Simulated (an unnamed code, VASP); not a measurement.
# GeSe2 in two plane-wave programs, part 2 of 2

One calculation is typed for both programs; each brings its own data sets. How far apart do they land? The cell is taken from a series of runs on this material, whose earlier steps may have relaxed, scaled, displaced or heated it; both programs get it as it stands.

VASP 6.6.1 and the unnamed code.

So far: The structure; VASP: zone-centre phonons, PBE.

## Step 3: unnamed code: zone-centre phonons, PBE

Level of this step: the unnamed code beside VASP: Kohn-Sham DFT, plane waves, PBE (unnamed code).

The unnamed code runs on its PAW soft_1 files.

The same cell, functional, mesh and smearing now go to the unnamed code, which takes its cutoff from its data sets.

Input file input.yaml:

```yaml
crystal:
  lattice:
    - [3.4634502412, 0.0, 0.0]
    - [-1.7317251206, 3.0606488711, 0.0]
    - [0.0, 0.0, 30.46]
  atoms:
    - { symbol: Ge, position: [0.3338688581, 0.6677377163, 0.3282994091] }
    - { symbol: Se, position: [0.6663989043, 0.3327978085, 0.3839127565] }
    - { symbol: Se, position: [0.6663989043, 0.3327978085, 0.2726860616] }
  periodic: [true, true, false]
kpoints:
  mp_grid: { grid: [15, 15, 1] }
hamiltonian:
  xc: pbe
  pseudopotentials: { kind: paw, paw: { folder: soft_1 } }
scf:
  occupations: { method: methfessel_paxton, width: 0.2 }
output:
  eigenvalues: true
phonons:
  method: dfpt
```

Run with:

```
$ dft run input.yaml --threads 4 --pin off --max-ram 16384MiB --backend cpu --events-out ev --progress --plain --runs-dir out
```

Numbers of over 12 decimals in the logs are rounded to 6 here.

What it wrote:

```text
Warning: crystal.symmetry: narrowed to the stabiliser of the run's FFT grids — unitary ops 4 → 2. A phonons.method: dfpt run fills in the rows of the dynamical matrix that it does not solve by its symmetry operations, which is exact only for operations that map its FFT grids onto themselves: filled in by any other, the frequencies could depend on the order in which like atoms are typed, or, by more than the grids' own error, on where the crystal sits among the grids' points. Excluded: 2 operations. The run can therefore solve more perturbations, solve them on more k-points, or both, and cost more. [rest of the remark cut]
Engine: dft, aarch64-unknown-linux-gnu
Pseudopotentials: kind: paw
Pseudopotential: Ge, paw, valence charge 14, recommended cutoff 420 eV (normal), soft_1/Ge.paw
Pseudopotential: Se, paw, valence charge 16, recommended cutoff 420 eV (normal), soft_1/Se.paw
Functional definition: PBE
  parameter kappa = 0.804
  parameter beta = 0.066725
  exchange = pbe_x(kappa = kappa, mu = beta*pi^2/3)
  correlation = pbe_c(beta = beta)
Crystal: 3 atoms, lattice volume = 322.888 Å³
Basis set: ecut = 420 eV, 6271 PW (Γ), exchange–correlation on 48×48×432 points (8 copies of the dense FFT grid, shifted against one another)
Bands: 28, of which v1, the nominal top of the filled ones, is band 23 counted from 1 (22 counted from 0)
Symmetry: 4 space group operations
k-points: 64 of 225 (irreducible under 2 space group operations, time reversal used)
Non-local potential: Ge, projectors of the file, l = 0: 2, l = 1: 2, l = 2: 3, l = 3: 1
Non-local potential: Se, projectors of the file, l = 0: 2, l = 1: 2, l = 2: 3, l = 3: 1
PAW form: soft (Blöchl's): semilocal exchange-correlation on the pseudo side does not see the compensation charge
PAW one-centre angular grid: Ge, 590 points (default); XC on 64 Gauss nodes
PAW one-centre angular grid: Se, 590 points (default); XC on 64 Gauss nodes
Initial density: superposition of atomic densities (neutral atoms: chi_scale 0, normalization atom)
Initial wavefunctions: pseudopotential atomic-orbital guess
Functional: x = pbe(κ = 0.804, μ = 0.219515), c = pbe(β = 0.066725)
iter 1 solved again at ethr=1.17e-3 eV; its pass at ethr=3.10e-3 eV (dr2=5.38e-1 eV) is discarded
SCF iter   1: F=—  HF=-15232.793538 eV  |F-HF|=—  |Δ(HF+E_count)|=         —  Δρ=1.28e-2  dr2=5.40e-1  ethr=1.17e-3  ⟨swp⟩=1.7  Hψ=12823  notcnv=0
preconditioner: auto → LDOS  [metal: Δε(μ)=0.077 eV  Ē_g=9.802 eV  σ=0.200 eV  W_gap=0.32  n_scr=18 (ndim 8)  ℏωp=8.3 eV  f_vac=0.762  D(μ)=1.33/eV (n_scr^D=8)  β→1.0]
SCF iter   2: F=—  HF=-15232.686277 eV  |F-HF|=—  |Δ(HF+E_count)|=   1.07e-1  S|Δr|=    0.00e0  Δρ=3.95e-3  dr2=6.22e-2  ethr=1.17e-3  ⟨swp⟩=4.0  Hψ=3582  notcnv=0
SCF iter   3: F=—  HF=-15232.671540 eV  |F-HF|=—  |Δ(HF+E_count)|=   1.47e-2  S|Δr|=    0.00e0  Δρ=1.34e-3  dr2=9.90e-3  ethr=1.35e-4  ⟨swp⟩=3.3  Hψ=4380  notcnv=0  defer=19
SCF iter   4: F=—  HF=-15232.666305 eV  |F-HF|=—  |Δ(HF+E_count)|=   5.24e-3  S|Δr|=    0.00e0  Δρ=3.94e-4  dr2=7.22e-4  ethr=2.15e-5  ⟨swp⟩=2.7  Hψ=2917  notcnv=0  defer=19
SCF iter   5: F=—  HF=-15232.666098 eV  |F-HF|=—  |Δ(HF+E_count)|=   2.07e-4  S|Δr|=    0.00e0  Δρ=9.43e-5  dr2=4.57e-5  ethr=1.57e-6  ⟨swp⟩=3.3  Hψ=3835  notcnv=0  defer=19
SCF iter   6: F=—  HF=-15232.666085 eV  |F-HF|=—  |Δ(HF+E_count)|=   1.28e-5  S|Δr|=    0.00e0  Δρ=3.29e-5  dr2=4.84e-6  ethr=9.94e-8  ⟨swp⟩=3.8  Hψ=4261  notcnv=0  defer=19
SCF iter   7: F=—  HF=-15232.666088 eV  |F-HF|=—  |Δ(HF+E_count)|=   2.80e-6  S|Δr|=    0.00e0  Δρ=6.87e-6  dr2=1.64e-7  ethr=1.05e-8  ⟨swp⟩=3.0  Hψ=2835  notcnv=0  defer=19
SCF iter   8: F=—  HF=-15232.666125 eV  |F-HF|=—  |Δ(HF+E_count)|=   3.70e-5  S|Δr|=    0.00e0  Δρ=1.52e-6  dr2=1.03e-8  ethr=3.56e-10  ⟨swp⟩=3.4  Hψ=3629  notcnv=0  defer=19
SCF iter   9: F=—  HF=-15232.666125 eV  |F-HF|=—  |Δ(HF+E_count)|=   3.53e-8  S|Δr|=    0.00e0  Δρ=3.11e-7  dr2=6.48e-10  ethr=2.25e-11  ⟨swp⟩=3.1  Hψ=3697  notcnv=0  defer=19
SCF iter  10: F=—  HF=-15232.666125 eV  |F-HF|=—  |Δ(HF+E_count)|=   2.29e-9  S|Δr|=    0.00e0  Δρ=7.09e-8  dr2=1.46e-11  ethr=1.41e-12  ⟨swp⟩=3.9  Hψ=4185  notcnv=0  defer=19
SCF iter  11: F=-15232.666125 eV  HF=-15232.666125 eV  |F-HF|=1.09e-10  |Δ(HF+E_count)|=  9.86e-10  S|Δr|=    0.00e0  Δρ=1.63e-8  dr2=1.11e-12  ethr=1.00e-12  ⟨swp⟩=13.9  Hψ=11824  notcnv=0
SCF 1 converged in 11 iterations: F = -15232.666125 eV  dr2 = 1.11e-12
  greatest PAW one-centre occupation: 1.000 electrons in one spin orbital (limit 2), on the Se atom at site 2 (counted from 0), in its partial waves of l = 2
DFPT response loops at Γ: preconditioner auto → none (partly filled bands, converged f_vac=0.764); β = 0.50; Broyden in place of MSR1
SCF converged after 11 iterations
Stability not checked: this state was not tested for a lower state beside it, because cold or Methfessel-Paxton smearing, or corrected tetrahedra, fill the levels in a way that the test cannot read (fill_not_monotonic; see scf.lower_state_search)
Free energy (F): -15232.666125 eV
Harris-Foulkes:  -15232.666125 eV  (|F-HF|=1.09e-10)
Internal energy: -15232.670697 eV  (E = F + TS)
E sigma→0 (E₀):  -15232.667268 eV
Entropy (-TS):   0.004572 eV (1.524 meV/atom)
Fermi energy:    -5.519309 eV
Step filling:    the computed levels leave a gap of 0.0202 eV = 0.1 smearing widths at the electron count; against every level under it full and every level over it empty, smearing changes F+E_penalty+E_count by +3.418 meV and its σ→0 estimate by +2.275 meV
--- Per-component energies (eV) ---
  E_band       = -1541.895818
  E_kinetic    = 312.073569
  E_local      = -113825.414753  (includes V_loc(G=0)·N_el)
  E_nonlocal   = -490.522300
  E_hartree    = 56687.086076
  E_xc         = -240.454239
  E_vxc        = -243.959020  (∫ρ·V_xc dr)
  E_paw        = -6273.694450  (= ΣΔE_a)
  E_vpaw       = -668.244633  (= ΣTr[D̂ρ^β])
  E_aug_tail   = -0.000741  (compensation charges beyond the density's cutoff)
  E_ewald      = 48598.256141
  E_smearing   = 0.004572  (= −TS)
  E_closure    = -0.000000  (closes the sum)
  Σ components = -15232.666125   (vs F -15232.666125, Δ=0.00e0)
--- Band table (eV; the first three rows and the last of 64) ---
  k-point 0: bands = [... 19 lower, -5.9468, -5.7929, -4.9540, -4.8217, -4.7764, -1.5311 (-1.5311°), -1.3383 (-1.3383°), -1.3102, ... 1 higher]
  k-point 1: bands = [... 19 lower, -6.6037, -5.9069, -5.3423, -4.8794, -4.3474, -1.7141 (-1.7141°), -1.2258 (-1.2258°), -1.0365, ... 1 higher]
  k-point 2: bands = [... 19 lower, -7.6646, -6.1956, -6.1706, -5.0353, -4.0105, -2.0329, -0.9672 (-0.9672°), -0.5641, ... 1 higher]
  k-point 63: bands = [... 19 lower, -9.6160, -9.2140, -7.2360, -6.2420, -5.0423, -2.5963, -0.7678, -0.3557, ... 1 higher]
  ° read free of the cell's end (the report's vacuum.weakly_bound_levels)
--- Phonons (Γ-DFPT): 9 representative perturbations + reference, on 64 of 225 k-points (Σ response iterations 33) ---
  ASR residual: 4.754e-5 → 0.000e0 eV/Å²; symmetrization residual: 9.800e-6 eV/Å²
  The last average, over the group as it would stand without the narrowing to the FFT grids, took up to 8.843e-6 eV/Å² of the zone centre's force constants
  ASR residual per site (eV/Å²): 3.96e-5 4.75e-5 4.54e-5
  Γ frequencies (cm⁻¹): -80.89 -78.10 0.00 0.00 0.00 133.22 138.30 168.12 176.95
  non-analytic LO–TO correction: not included (Born effective charges unavailable; polar crystals: no LO–TO splitting at Γ)
```

Run time: 2.5 min. Hardware: 4 threads of Arm Neoverse V1, shared host; peak memory 2.1 GiB.

Reading the cycles: dr2 is the Hartree energy of the density residual (eV), the measure of convergence; HF is the Harris–Foulkes estimate of the energy, which meets the free energy F at convergence.

## Step 4: Comparison

Known differences besides the potentials themselves: the unnamed code cuts the interaction across the vacuum, VASP repeats the sheet with a dipole correction (LDIPOL); the data sets hold 46 valence electrons in the unnamed code (on its PAW soft_1 files) and 26 in VASP; the cutoff is 420 eV in the unnamed code and 500 eV in VASP. Total energies have different zeros and are not compared.

Compared:

| quantity | unnamed code | VASP | difference |
| --- | --- | --- | --- |
| frequency 3 of the sorted lists (cm⁻¹) | 0.0 | -78.1 | +78.1 |

That frequency is where the two lists differ most. Here are all the zone-centre modes by rising frequency (cm⁻¹; imaginary ones negative). Three are rigid translations and should lie at zero:

| program | modes |
| --- | --- |
| unnamed code | -80.9, -78.1, 0.0, 0.0, 0.0, 133.2, 138.3, 168.1, 176.9 |
| VASP | -148.2, -80.9, -78.1, -0.9, -0.2, 132.3, 139.0, 164.3, 177.8 |

Not compared: the zone-centre modes one by one (VASP has an acoustic mode far from zero). Where the cell holds vacuum, a pressure given here is an average over it and none of the material.

## Step 5: What came out

* difference in frequency 3 of the sorted lists (zone-centre phonons, PBE): 78 cm⁻¹

The difference in frequency 3 of the sorted lists is 78 cm⁻¹ (zone-centre phonons, PBE). The data sets hold unlike numbers of valence electrons (46 in the unnamed code and 26 in VASP), so part of the differences may come from the potentials. What causes the difference of the zone-centre phonons, PBE pair stays open here. How closely two codes agree says nothing of how well the functional describes the real material.

## Correction: the dipole correction in a response run

The run discussed here is shown in an earlier part, not in this one.

The input of VASP's phonon run of GeSe2 at PBE combines linear response (IBRION = 8) with the dipole correction (LDIPOL). VASP doesn't warn of that, but in this version the combination can spoil the modes that move atoms along the normal. The modes show it: a free slab can be moved in any direction at no cost, so three of them must be zero, yet only two lie within 10 cm⁻¹ of zero.

The rerun leaves the dipole correction out. Changes to INCAR:

```diff
-LDIPOL = .TRUE.
-IDIPOL = 3
-DIPOL = 0.5 0.5 0.328
-LVHAR = .TRUE.
-KPAR = 2
+KPAR = 8
```

KPAR shares the k points among the ranks. The runs side by side:

| run | LDIPOL |
| --- | --- |
| first run | on |
| rerun | off |
| finite displacements | on |

The modes in cm⁻¹, with imaginary ones negative and each column sorted, so that a row need not be the same vibration throughout:

| no. | first run | rerun | finite displacements | unnamed code, unchanged |
| --- | --- | --- | --- | --- |
| 1 | -148.2 | -81.0 | -81.1 | -80.9 |
| 2 | -80.9 | -78.1 | -78.3 | -78.1 |
| 3 | -78.1 | -0.9 | -0.4 | 0.0 |
| 4 | -0.9 | -0.5 | -0.3 | 0.0 |
| 5 | -0.2 | -0.2 | -0.1 | 0.0 |
| 6 | 132.3 | 132.3 | 133.1 | 133.2 |
| 7 | 139.0 | 139.0 | 138.5 | 138.3 |
| 8 | 164.3 | 168.2 | 168.7 | 168.1 |
| 9 | 177.8 | 177.6 | 177.5 | 176.9 |

Finite displacements (IBRION = 6) are an independent check, and do work with the dipole correction. Row by row, the rerun and that check differ by at most 0.8 cm⁻¹. The first run was on 2 MPI ranks of Intel Xeon Platinum 8488C (Sapphire Rapids), shared host. The new runs used another build of VASP 6.6.1, on 8 MPI ranks of AMD EPYC (Zen 3) in a virtual machine, shared host.

Row by row, the first run and the rerun differ most at no. 1 (-148.2 against -81.0 cm⁻¹) and no. 3 (-78.1 against -0.9 cm⁻¹). Row by row, the rerun and the unnamed code differ by at most 1.0 cm⁻¹. These values supersede the first ones. Other numbers and conclusions above still rest on the first settings, and may be off too.

[Lines on the potential files, build, host, timing and source positions are cut from VASP's logs without a mark.]

[Logs are printed without paths, hosts, clocks, repeated set-up lines and the standing remarks that a program may print on its own settings, such as how far it seeks lower states.]

[Hosts, paths, dates, database ids (printed as entryN), source tags and the programs' standing remarks are cut or masked in the printed files.]

[VASP runs that did not converge can be left out without a line of their own.]
